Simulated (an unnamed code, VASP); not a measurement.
## Two plane-wave programs on MgO

```
Mg O
1.0
     0.04003    2.13515    2.13515
     2.13515    0.04003    2.13515
     2.17518    2.17518    0.00000
Mg O
1 1
Direct
  0.00000 0.00000 0.00000
  0.50000 0.50000 0.50000
```

Change from the starting cell: strain +0.0375 x Voigt [0, 0, 0, 0, 0, 1], atoms carried along.

Alike in both runs: task single point; functional LDA; k mesh 10 × 10 × 10; occupations gaussian, width 0.05 eV; no spin polarisation.

|  | VASP | unnamed code |
| --- | --- | --- |
| version | VASP 6.6.1 | unnamed code |
| potentials or method | VASP PAW LDA potentials, release 64 (Mg_sv, O), cutoff 600 eV | scalar-relativistic, plane waves, PAW |
| valence electrons in the cell | 16 | 16 |

```tsv
	VASP	unnamed code	unnamed code less VASP
gap on the k mesh at the Fermi level (eV)	4.14	4.11	-0.023
least direct gap on the mesh (eV)	4.14	4.11	-0.023
```

LDA's correlation is that of Perdew and Zunger in VASP and of Perdew and Wang (1992) in the unnamed code.

Noted on VASP's run: the cutoff is short for stress, so the pressure is rough.

A closer look at the VASP input:

There is a fault in the input of the VASP run above. ENCUT = 600 eV leaves little margin over the default cutoff (ENMAX) of the Mg_sv potential. An incomplete basis shows most in the stress, where it acts as a false pressure (Pulay stress), and so also in a relaxed cell. The usual choice for stresses is about 1.3 times the largest ENMAX.

So the calculation was run again with this line in the INCAR, all else as before:

```
ENCUT = 650
```

|  | first run | second run |
| --- | --- | --- |
| pressure (GPa) | -11.39 | -11.73 |
| gap on the k mesh (eV) | 4.14 | 4.13 |

With the change the pressure falls by 0.34 GPa. As far as this setting goes, the second run's values are the better ones. The other settings and the input cell are as before, and weren't tested.

Both runs used VASP 6.6.1, the later one in a build with local bug fixes that don't change this comparison.

The VASP run was launched with:

```sh
cat potpaw_LDA.64/Mg_sv/POTCAR potpaw_LDA.64/O/POTCAR > POTCAR
mpirun -np 1 vasp_std > vasp.out
```
